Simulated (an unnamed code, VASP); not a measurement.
# Cross-check of ZrSe2 between VASP and the unnamed code, part 2 of 2

Aim: how closely do two programs agree when they are given the same cell, functional and k mesh? The cell is taken from a series of runs on this material, whose earlier steps may have relaxed, scaled, displaced or heated it; both programs get it as it stands.

VASP 6.6.1 and the unnamed code.

So far: Starting point; the unnamed code: zone-centre phonons, PBE.

### Step 3. VASP: zone-centre phonons, PBE

Level of this step: PBE; plane waves and PAW (Zr_sv, Se) (VASP).

The same cell, functional, mesh and smearing now go to VASP, with its own data sets.

Lines of VASP's logs that name or quote its potential files are left out.

Input file INCAR:

```
SYSTEM = ZrSe2
PREC = Accurate
ENCUT = 500
EDIFF = 1E-08
NELM = 120
ISMEAR = 0
SIGMA = 0.02
LREAL = .FALSE.
ALGO = Normal
GGA = PE
NBANDS = 18
LASPH = .TRUE.
LORBIT = 11
LWAVE = .FALSE.
LCHARG = .FALSE.
ISIF = 2
LDIPOL = .TRUE.
IDIPOL = 3
DIPOL = 0.5 0.5 0.334
LVHAR = .TRUE.
IBRION = 8
GGA_COMPAT = .FALSE.
EFERMI = MIDGAP
NELMDL = -8
KPAR = 2
```

Input file POSCAR:

```
ZrSe2
1.0
    3.6849252334      0.0000000000      0.0000000000
   -1.8424626167      3.1912388632      0.0000000000
    0.0000000000      0.0000000000     29.9272000000
Zr Se
1 2
Direct
    0.0000000000      0.0000000000      0.3341441899
    0.3333333333      0.6666666667      0.3887018968
    0.6666666667      0.3333333333      0.2795864830
```

Input file KPOINTS:

```
Automatic mesh
0
Gamma
12 12 1
0 0 0
```

Potentials, in the order of the species: Zr_sv and Se (PBE family, release 64).

Started as:

```console
$ mpirun -np 2 vasp_std
```

Numbers of over 12 decimals in the logs are rounded to 6 here.

Output:

```text
[banner, memory and clock lines left out]
running    2 mpi-ranks, on    1 nodes
 distrk:  each k-point on    1 cores,    2 groups
 distr:  one band on    1 cores,    1 groups

 POSCAR found type information on POSCAR ZrSe
 POSCAR found :  2 types and       3 ions
 LDA part: xc-table for (Slater+PW92), standard interpolation
 POSCAR, INCAR and KPOINTS ok, starting setup
 FFT: planning ... GRIDC
 FFT: planning ... GRID_SOFT
 FFT: planning ... GRID
 WAVECAR not read
 entering main loop
       N       E                     dE             d eps       ncg     rms          rms(c)
DAV:   1     0.157096604997E+03    0.15710E+03   -0.98078E+03   900   0.930E+02
DAV:   2    -0.194082489097E+01   -0.15904E+03   -0.15644E+03   946   0.205E+02
DAV:   3    -0.206877238997E+02   -0.18747E+02   -0.18696E+02  1266   0.635E+01
DAV:   4    -0.210342263198E+02   -0.34650E+00   -0.34579E+00   998   0.953E+00
DAV:   5    -0.210519702156E+02   -0.17744E-01   -0.17734E-01  1120   0.145E+00
DAV:   6    -0.210521565077E+02   -0.18629E-03   -0.18624E-03   966   0.182E-01
DAV:   7    -0.210521616805E+02   -0.51729E-05   -0.51725E-05  1086   0.245E-02
DAV:   8    -0.210521617786E+02   -0.98104E-07   -0.97987E-07  1006   0.422E-03    0.136E+01
DAV:   9    -0.196244559299E+02    0.14277E+01   -0.55128E+00   734   0.126E+01    0.556E+00
DAV:  10    -0.195421176219E+02    0.82338E-01   -0.62115E-01   854   0.415E+00    0.213E+00
DAV:  11    -0.195384394051E+02    0.36782E-02   -0.10408E-01   902   0.183E+00    0.537E-01
DAV:  12    -0.195361549203E+02    0.22845E-02   -0.10678E-02  1054   0.762E-01    0.197E-01
DAV:  13    -0.195350090322E+02    0.11459E-02   -0.14252E-03  1008   0.265E-01    0.866E-02
DAV:  14    -0.195349789022E+02    0.30130E-04   -0.61816E-05   984   0.532E-02    0.333E-02
[...]
DAV:  21    -0.195354150908E+02   -0.22641E-04   -0.11529E-06   830   0.266E-03    0.137E-03
DAV:  22    -0.195354241341E+02   -0.90433E-05   -0.29426E-07   904   0.144E-03    0.287E-04
DAV:  23    -0.195354296705E+02   -0.55364E-05   -0.16581E-07   898   0.105E-03    0.352E-04
DAV:  24    -0.195354316371E+02   -0.19666E-05   -0.36622E-08   830   0.534E-04    0.308E-04
DAV:  25    -0.195354323850E+02   -0.74791E-06   -0.36537E-09   742   0.210E-04    0.120E-04
DAV:  26    -0.195354325159E+02   -0.13092E-06    0.79204E-10   660   0.942E-05    0.945E-05
DAV:  27    -0.195354325842E+02   -0.68211E-07    0.98069E-10   584   0.623E-05    0.114E-05
DAV:  28    -0.195354325936E+02   -0.94203E-08    0.12930E-09   550   0.237E-05
   1 F= -.19535433E+02 E0= -.19535432E+02  d E =-.326212E-06
 Linear response reoptimize wavefunctions to high precision
DAV:   1    -0.195354325957E+02   -0.21178E-08    0.13171E-09   616   0.120E-05
DAV:   2    -0.195354325957E+02    0.23647E-10    0.13342E-09   476   0.419E-06
DAV:   3    -0.195354325957E+02   -0.25466E-10    0.13349E-09   480   0.226E-06
 Linear response DOF=           4
 Linear response progress:
  Degree of freedom:   1/  4
       N       E                     dE             d eps       ncg     rms          rms(c)
RMM:   1    -0.712478965149E+00   -0.71248E+00    0.31261E+00  1725   0.148E+01
RMM:   2    -0.661678287250E+00    0.50801E-01   -0.21176E-01  2474   0.280E+00    0.221E-01
RMM:   3    -0.664218717296E+00   -0.25404E-02   -0.38470E-02  2889   0.856E-01    0.874E-02
RMM:   4    -0.666789158971E+00   -0.25704E-02   -0.86487E-03  3641   0.302E-01    0.550E-02
RMM:   5    -0.667113120104E+00   -0.32396E-03   -0.46284E-04  3616   0.973E-02    0.171E-02
RMM:   6    -0.667093860493E+00    0.19260E-04   -0.11232E-04  3746   0.489E-02    0.405E-03
RMM:   7    -0.667078402544E+00    0.15458E-04   -0.45050E-05  3873   0.266E-02    0.173E-03
RMM:   8    -0.667086730796E+00   -0.83283E-05   -0.25284E-05  4009   0.162E-02    0.109E-03
RMM:   9    -0.667095673961E+00   -0.89432E-05   -0.15365E-05  3934   0.111E-02    0.148E-04
RMM:  10    -0.667096481987E+00   -0.80803E-06   -0.11502E-05  4087   0.796E-03    0.183E-04
RMM:  11    -0.667095925415E+00    0.55657E-06   -0.84505E-06  4035   0.622E-03    0.330E-04
RMM:  12    -0.667097452640E+00   -0.15272E-05   -0.76093E-06  3881   0.509E-03    0.222E-04
RMM:  13    -0.667098791958E+00   -0.13393E-05   -0.65878E-06  4112   0.423E-03    0.232E-04
RMM:  14    -0.667099676305E+00   -0.88435E-06   -0.54158E-06  4112   0.360E-03    0.237E-04
RMM:  15    -0.667099689908E+00   -0.13603E-07   -0.39419E-06  4128   0.311E-03    0.265E-04
 first order change of Fermi-energy   0.40468E-03
 force on displaced ion       1 direction 1 :  -1.879   0.000   0.000
 Linear response progress:
  Degree of freedom:   2/  4
       N       E                     dE             d eps       ncg     rms          rms(c)
RMM:   1    -0.843199746328E+00   -0.84320E+00    0.36039E+00   795   0.152E+01
RMM:   2    -0.811552714422E+00    0.31647E-01   -0.13982E-01  1125   0.230E+00    0.405E-01
RMM:   3    -0.796417566876E+00    0.15135E-01   -0.72038E-02  1278   0.101E+00    0.225E-01
RMM:   4    -0.796340499629E+00    0.77067E-04   -0.61566E-03  1340   0.360E-01    0.953E-02
RMM:   5    -0.797487052739E+00   -0.11466E-02   -0.26463E-03  1441   0.172E-01    0.584E-02
RMM:   6    -0.798088027301E+00   -0.60097E-03   -0.34707E-04  1477   0.787E-02    0.188E-02
RMM:   7    -0.798295307254E+00   -0.20728E-03   -0.10124E-04  1519   0.401E-02    0.636E-03
RMM:   8    -0.798465532903E+00   -0.17023E-03   -0.45696E-05  1497   0.232E-02    0.264E-03
RMM:   9    -0.798537171272E+00   -0.71638E-04   -0.64511E-05  1583   0.133E-02    0.179E-03
RMM:  10    -0.798607925468E+00   -0.70754E-04   -0.76885E-05  1538   0.111E-02    0.844E-04
RMM:  11    -0.798643670654E+00   -0.35745E-04   -0.65758E-05  1615   0.820E-03    0.565E-04
RMM:  12    -0.798643270921E+00    0.39973E-06   -0.62493E-05  1623   0.637E-03    0.433E-04
RMM:  13    -0.798641601615E+00    0.16693E-05   -0.54636E-05  1681   0.492E-03    0.253E-04
RMM:  14    -0.798632724147E+00    0.88775E-05   -0.51126E-05  1733   0.409E-03    0.210E-04
[...]
RMM:  23    -0.798611570519E+00    0.19165E-06   -0.28741E-05  1642   0.163E-03    0.201E-04
RMM:  24    -0.798611526065E+00    0.44455E-07   -0.26590E-05  1745   0.151E-03    0.230E-04
RMM:  25    -0.798611663531E+00   -0.13747E-06   -0.24922E-05  1626   0.140E-03    0.266E-04
RMM:  26    -0.798611481131E+00    0.18240E-06   -0.23162E-05  1526   0.131E-03    0.284E-04
RMM:  27    -0.798611629407E+00   -0.14828E-06   -0.21540E-05  1566   0.121E-03    0.318E-04
RMM:  28    -0.798611509079E+00    0.12033E-06   -0.20117E-05  1549   0.113E-03    0.336E-04
RMM:  29    -0.798611465183E+00    0.43896E-07   -0.18822E-05  1661   0.106E-03    0.357E-04
RMM:  30    -0.798611525473E+00   -0.60290E-07   -0.17520E-05  1533   0.987E-04    0.382E-04
 first order change of Fermi-energy   0.22897E+00
 force on displaced ion       1 direction 3 :  -0.000   0.000 -41.035
 Linear response progress:
  Degree of freedom:   3/  4
       N       E                     dE             d eps       ncg     rms          rms(c)
RMM:   1    -0.849731621056E-01   -0.84973E-01   -0.17903E-02  6798   0.130E+00
RMM:   2    -0.785357883697E-01    0.64374E-02   -0.76897E-03  5253   0.393E-01    0.930E-02
RMM:   3    -0.789437907019E-01   -0.40800E-03   -0.12313E-03  5784   0.137E-01    0.543E-02
[... 9 lines left out ...]
RMM:  13    -0.794863614884E-01    0.32058E-07    0.36714E-07  6935   0.178E-04    0.163E-05
RMM:  14    -0.794864058072E-01   -0.44319E-07   -0.34897E-07  7142   0.110E-04    0.112E-05
RMM:  15    -0.794864304534E-01   -0.24646E-07    0.10083E-07  7251   0.696E-05    0.740E-06
RMM:  16    -0.794864418335E-01   -0.11380E-07   -0.11304E-07  7096   0.478E-05    0.538E-06
RMM:  17    -0.794864531531E-01   -0.11320E-07    0.22977E-08  6978   0.375E-05    0.291E-06
RMM:  18    -0.794864563905E-01   -0.32374E-08   -0.47456E-08  6779   0.314E-05    0.138E-06
 first order change of Fermi-energy   0.12441E-03
 force on displaced ion       2 direction 1 :  -3.281   0.000   0.001
 Linear response progress:
  Degree of freedom:   4/  4
       N       E                     dE             d eps       ncg     rms          rms(c)
RMM:   1    -0.145889811100E+00   -0.14589E+00   -0.10885E-01  1782   0.164E+00
RMM:   2    -0.113724370637E+00    0.32165E-01   -0.16124E-02  1335   0.593E-01    0.213E-01
RMM:   3    -0.111016591814E+00    0.27078E-02   -0.63155E-03  1255   0.284E-01    0.137E-01
RMM:   4    -0.110854901977E+00    0.16169E-03   -0.61259E-04  1346   0.107E-01    0.752E-02
RMM:   5    -0.111098557172E+00   -0.24366E-03   -0.22170E-04  1486   0.582E-02    0.127E-02
RMM:   6    -0.111197728861E+00   -0.99172E-04   -0.70906E-05  1639   0.262E-02    0.651E-03
RMM:   7    -0.111242649913E+00   -0.44921E-04   -0.10150E-05  1576   0.131E-02    0.352E-03
RMM:   8    -0.111301719849E+00   -0.59070E-04   -0.61748E-06  1580   0.793E-03    0.148E-03
RMM:   9    -0.111318235297E+00   -0.16515E-04   -0.41040E-06  1685   0.418E-03    0.912E-04
RMM:  10    -0.111356527367E+00   -0.38292E-04   -0.76727E-07  1506   0.361E-03    0.479E-04
RMM:  11    -0.111367175147E+00   -0.10648E-04   -0.40525E-06  1617   0.204E-03    0.279E-04
RMM:  12    -0.111372913305E+00   -0.57382E-05    0.15881E-07  1589   0.131E-03    0.170E-04
RMM:  13    -0.111373451349E+00   -0.53804E-06    0.14036E-07  1589   0.112E-03    0.134E-04
RMM:  14    -0.111373069358E+00    0.38199E-06    0.19639E-06  1724   0.568E-04    0.105E-04
[...]
RMM:  19    -0.111369402850E+00    0.15987E-06    0.36334E-07  1707   0.647E-05    0.492E-06
RMM:  20    -0.111369355148E+00    0.47702E-07    0.37117E-07  1679   0.460E-05    0.223E-06
RMM:  21    -0.111369377146E+00   -0.21998E-07    0.34545E-08  1684   0.353E-05    0.108E-06
RMM:  22    -0.111369438577E+00   -0.61431E-07   -0.66995E-08  1694   0.290E-05    0.778E-07
RMM:  23    -0.111369513446E+00   -0.74869E-07   -0.79552E-10  1619   0.263E-05    0.812E-07
RMM:  24    -0.111369571727E+00   -0.58281E-07    0.51307E-08  1620   0.245E-05    0.568E-07
RMM:  25    -0.111369599839E+00   -0.28112E-07    0.39976E-08  1513   0.238E-05    0.163E-07
RMM:  26    -0.111369602652E+00   -0.28126E-08    0.62532E-08  1394   0.232E-05    0.117E-07
 first order change of Fermi-energy   0.65749E-01
 force on displaced ion       2 direction 3 :  -0.000  -0.000  -2.633
 Linear response finished
```

OUTCAR, selected parts (step 3):

```text
ion  position               nearest neighbor table
   1  0.000  0.000  0.334-   2 2.68   3 2.68   3 2.68   2 2.68   3 2.68   2 2.68
   2  0.333  0.667  0.389-   1 2.68   1 2.68   1 2.68
   3  0.667  0.333  0.280-   1 2.68   1 2.68   1 2.68

  LATTYP: Found a hexagonal cell.
 ALAT       =     3.6849252334
 C/A-ratio  =     8.1215216333

 Subroutine GETGRP returns: Found 12 space group operations
 (whereof  6 operations were pure point group operations)

The static configuration has the point symmetry C_3v.
 The point group associated with its full space group is D_3d.

 Found     19 irreducible k-points:

   k-points           NKPTS =     19   k-points in BZ     NKDIM =     19   number of bands    NBANDS=     18

   dimension x,y,z NGX =    28 NGY =   28 NGZ =  224
   dimension x,y,z NGXF=    56 NGYF=   56 NGZF=  448

   ENCUT  =  500.0 eV  36.75 Ry    6.06 a.u.   6.72  6.72 54.56*2*pi/ulx,y,z

   NELECT =      24.0000    total number of electrons

 k-points in reciprocal lattice and weights: Automatic mesh
   0.00000000  0.00000000  0.00000000       0.007
   0.08333333  0.00000000  0.00000000       0.042
   0.16666667  0.00000000  0.00000000       0.042
   0.25000000  0.00000000  0.00000000       0.042
   0.33333333  0.00000000  0.00000000       0.042
   0.41666667  0.00000000  0.00000000       0.042
   0.50000000  0.00000000  0.00000000       0.021
   0.08333333  0.08333333  0.00000000       0.042
   0.16666667  0.08333333  0.00000000       0.083
[...]
0.33333333  0.25000000  0.00000000       0.083
   0.33333333  0.33333333  0.00000000       0.014

 dipolmoment           0.000000      0.000000      0.000000 electrons x Angstroem

 average (electrostatic) potential at core
       1 -87.6237       2 -60.9564       3 -60.9564

  Total        1.9840877      1.9840877      0.0517703      0.0000000      0.0000000      0.0000000
  in kB        9.0326956      9.0326956      0.2356880      0.0000000      0.0000000      0.0000000
  external PRESSURE =       6.1003597 kB  Pullay stress =       0.0000000 kB

  energy-cutoff  :      500.00
  volume of cell :      351.93
      direct lattice vectors                 reciprocal lattice vectors
     3.684925233  0.000000000  0.000000000     0.271375927  0.156678964  0.000000000
    -1.842462617  3.191238863  0.000000000     0.000000000  0.313357929  0.000000000
     0.000000000  0.000000000 29.927200000     0.000000000  0.000000000  0.033414419

 POSITION                                       TOTAL-FORCE (eV/Angst)
 -----------------------------------------------------------------------------------
      0.00000      0.00000     10.00000         0.000000      0.000000     -0.000000
     -0.00000      2.12749     11.63276        -0.000000     -0.000000      0.018869
      1.84246      1.06375      8.36724         0.000000      0.000000     -0.018869
 -----------------------------------------------------------------------------------
    total drift:                               -0.000000     -0.000000     -0.000001

 Eigenvectors and eigenvalues of the dynamical matrix
 ----------------------------------------------------

   1 f  =   10.814875 THz    67.951864 2PiTHz  360.745400 cm-1    44.726709 meV
             X         Y         Z           dx          dy          dz
      0.000000  0.000000 10.000000    -0.000000   -0.000000   -0.974752
     -0.000000  2.127493 11.632759    -0.000000   -0.000000    0.157891
      1.842463  1.063746  8.367241     0.000000    0.000000    0.157891

   2 f  =    5.761361 THz    36.199696 2PiTHz  192.178302 cm-1    23.827062 meV
             X         Y         Z           dx          dy          dz
      0.000000  0.000000 10.000000    -0.000000   -0.000000   -0.000000
     -0.000000  2.127493 11.632759    -0.000000   -0.000000    0.707107
      1.842463  1.063746  8.367241     0.000000    0.000000   -0.707107

   3 f  =    4.193902 THz    26.351066 2PiTHz  139.893527 cm-1    17.344579 meV
             X         Y         Z           dx          dy          dz
      0.000000  0.000000 10.000000     0.000000   -0.000000    0.000000
     -0.000000  2.127493 11.632759    -0.000012   -0.707107   -0.000000
      1.842463  1.063746  8.367241     0.000012    0.707107   -0.000000

   4 f  =    4.193902 THz    26.351066 2PiTHz  139.893527 cm-1    17.344579 meV
             X         Y         Z           dx          dy          dz
      0.000000  0.000000 10.000000     0.000000   -0.000000    0.000000
     -0.000000  2.127493 11.632759    -0.707107    0.000012   -0.000000
      1.842463  1.063746  8.367241     0.707107   -0.000012    0.000000

   5 f  =    2.784897 THz    17.498024 2PiTHz   92.894165 cm-1    11.517403 meV
             X         Y         Z           dx          dy          dz
      0.000000  0.000000 10.000000     0.000005   -0.805724   -0.000000
     -0.000000  2.127493 11.632759    -0.000002    0.418813   -0.000000
      1.842463  1.063746  8.367241    -0.000002    0.418813   -0.000000

   6 f  =    2.784897 THz    17.498024 2PiTHz   92.894165 cm-1    11.517403 meV
             X         Y         Z           dx          dy          dz
      0.000000  0.000000 10.000000    -0.805724   -0.000005   -0.000000
     -0.000000  2.127493 11.632759     0.418813    0.000002    0.000000
      1.842463  1.063746  8.367241     0.418813    0.000002    0.000000

   7 f/i=    0.044549 THz     0.279911 2PiTHz    1.486003 cm-1     0.184241 meV
             X         Y         Z           dx          dy          dz
      0.000000  0.000000 10.000000     0.591683    0.026848   -0.000000
     -0.000000  2.127493 11.632759     0.569147    0.025826    0.000000
      1.842463  1.063746  8.367241     0.569147    0.025826    0.000000

   8 f/i=    0.044549 THz     0.279911 2PiTHz    1.486003 cm-1     0.184241 meV
             X         Y         Z           dx          dy          dz
      0.000000  0.000000 10.000000    -0.026848    0.591683   -0.000000
     -0.000000  2.127493 11.632759    -0.025826    0.569147   -0.000000
      1.842463  1.063746  8.367241    -0.025826    0.569147   -0.000000

   9 f/i=    4.890795 THz    30.729774 2PiTHz  163.139377 cm-1    20.226696 meV
             X         Y         Z           dx          dy          dz
      0.000000  0.000000 10.000000     0.000000   -0.000000   -0.223291
     -0.000000  2.127493 11.632759     0.000000   -0.000000   -0.689254
      1.842463  1.063746  8.367241     0.000000   -0.000000   -0.689254

 ELASTIC MODULI CONTR FROM IONIC RELAXATION (kBar)
 Direction    XX          YY          ZZ          XY          YZ          ZX
 --------------------------------------------------------------------------------
 XX         -81.4302    -46.9946   -129.4629      0.0000     49.9300     -0.0000
 YY         -46.9946    -81.4302   -129.4629      0.0000    -49.9300     -0.0000
 ZZ        -129.4629   -129.4629   -261.0188      0.0000      0.0000     -0.0000
 XY           0.0000      0.0000      0.0000    -17.2178      0.0000     45.9064
 YZ          49.9300    -49.9300      0.0000      0.0000   -144.7920     -0.0000
 ZX          -0.0000     -0.0000     -0.0000     45.9064     -0.0000   -122.3961
 --------------------------------------------------------------------------------

 vacuum level on the upper side and lower side of the slab         2.125         2.125
```

The gap is read on the k-mesh alone, so it is an upper bound where the band edges lie off the mesh. Energies printed during the response cycles are not total energies of the cell.

### Step 4. Side by side

Known differences besides the potentials themselves: the unnamed code cuts the interaction across the vacuum, VASP repeats the sheet with a dipole correction (LDIPOL); the data sets hold 44 valence electrons in the unnamed code (on its PAW soft_1 files) and 24 in VASP; the cutoff is 420 eV in the unnamed code and 500 eV in VASP. Total energies have different zeros and are not compared.

Compared:

```
                              quantity  unnamed   VASP  difference
frequency 1 of the sorted lists (cm⁻¹)     0.0  -163.1      +163.1
```

That frequency is where the two lists differ most. Here are all the zone-centre modes by rising frequency (cm⁻¹; imaginary ones negative). Three are rigid translations and should lie at zero:

```
program                                                       modes
 unnamed      0.0, 0.0, 0.0, 90.1, 90.1, 139.4, 139.4, 191.9, 265.4
   VASP  -163.1, -1.5, -1.5, 92.9, 92.9, 139.9, 139.9, 192.2, 360.7
```

Not compared: the zone-centre modes one by one (VASP has an acoustic mode far from zero). Where the cell holds vacuum, a pressure given here is an average over it and none of the material.

### Step 5. Outcome

```yaml
difference_in_frequency_1_of_the_sorted_lists_zone_centre_phonons_pbe: 163 cm⁻¹
```

**Reading.** The difference in frequency 1 of the sorted lists is 163 cm⁻¹ (zone-centre phonons, PBE). The data sets hold unlike numbers of valence electrons (44 in the unnamed code and 24 in VASP), so part of the differences may come from the potentials. What causes the difference of the zone-centre phonons, PBE pair stays open here. 1 further pair of this series is not shown here. How closely two codes agree says nothing of how well the functional describes the real material.

### Correction: the dipole correction in a response run

The input of VASP's phonon run in step 3 combines linear response (IBRION = 8) with the dipole correction (LDIPOL). VASP doesn't warn of that, but in this version the combination can spoil the modes that move atoms along the normal. The modes show it: a free slab can be moved in any direction at no cost, so three of them must be zero, yet only two lie within 10 cm⁻¹ of zero.

The rerun leaves the dipole correction out. Changes to INCAR:

```diff
-LDIPOL = .TRUE.
-IDIPOL = 3
-DIPOL = 0.5 0.5 0.334
-LVHAR = .TRUE.
-KPAR = 2
+KPAR = 4
```

KPAR shares the k points among the ranks. The runs side by side:

| run | LDIPOL |
| --- | --- |
| first run | on |
| rerun | off |
| finite displacements | on |

The modes in cm⁻¹, with imaginary ones negative and each column sorted, so that a row need not be the same vibration throughout:

| no. | first run | rerun | finite displacements | unnamed code, unchanged |
| --- | --- | --- | --- | --- |
| 1 | -163.1 | -0.1 | -0.2 | 0.0 |
| 2 | -1.5 | -0.1 | -0.2 | 0.0 |
| 3 | -1.5 | 0.0 | 0.0 | 0.0 |
| 4 | 92.9 | 91.1 | 91.4 | 90.1 |
| 5 | 92.9 | 91.1 | 91.4 | 90.1 |
| 6 | 139.9 | 139.9 | 139.8 | 139.4 |
| 7 | 139.9 | 139.9 | 139.8 | 139.4 |
| 8 | 192.2 | 192.1 | 192.1 | 191.9 |
| 9 | 360.7 | 265.6 | 266.0 | 265.4 |

Finite displacements (IBRION = 6) are an independent check, and do work with the dipole correction. Row by row, the rerun and that check differ by at most 0.5 cm⁻¹. The first run was on 2 MPI ranks of AMD EPYC 9R45 (Zen 5), shared host. The new runs used another build of VASP 6.6.1, on 4 MPI ranks of AMD EPYC (Zen 4) in a virtual machine, shared host.

Row by row, the first run and the rerun differ most at no. 1 (-163.1 against -0.1 cm⁻¹) and no. 9 (360.7 against 265.6 cm⁻¹). Row by row, the rerun and the unnamed code differ by at most 1.0 cm⁻¹. These values supersede the first ones. Other numbers and conclusions above still rest on the first settings, and may be off too.

[Lines on the potential files, build, host, timing and source positions are cut from VASP's logs without a mark.]

[Logs are printed without paths, hosts, clocks, repeated set-up lines and the standing remarks that a program may print on its own settings, such as how far it seeks lower states.]

[Hosts, paths, dates, database ids (printed as entryN), source tags and the programs' standing remarks are cut or masked in the printed files.]

[VASP runs that did not converge can be left out without a line of their own.]
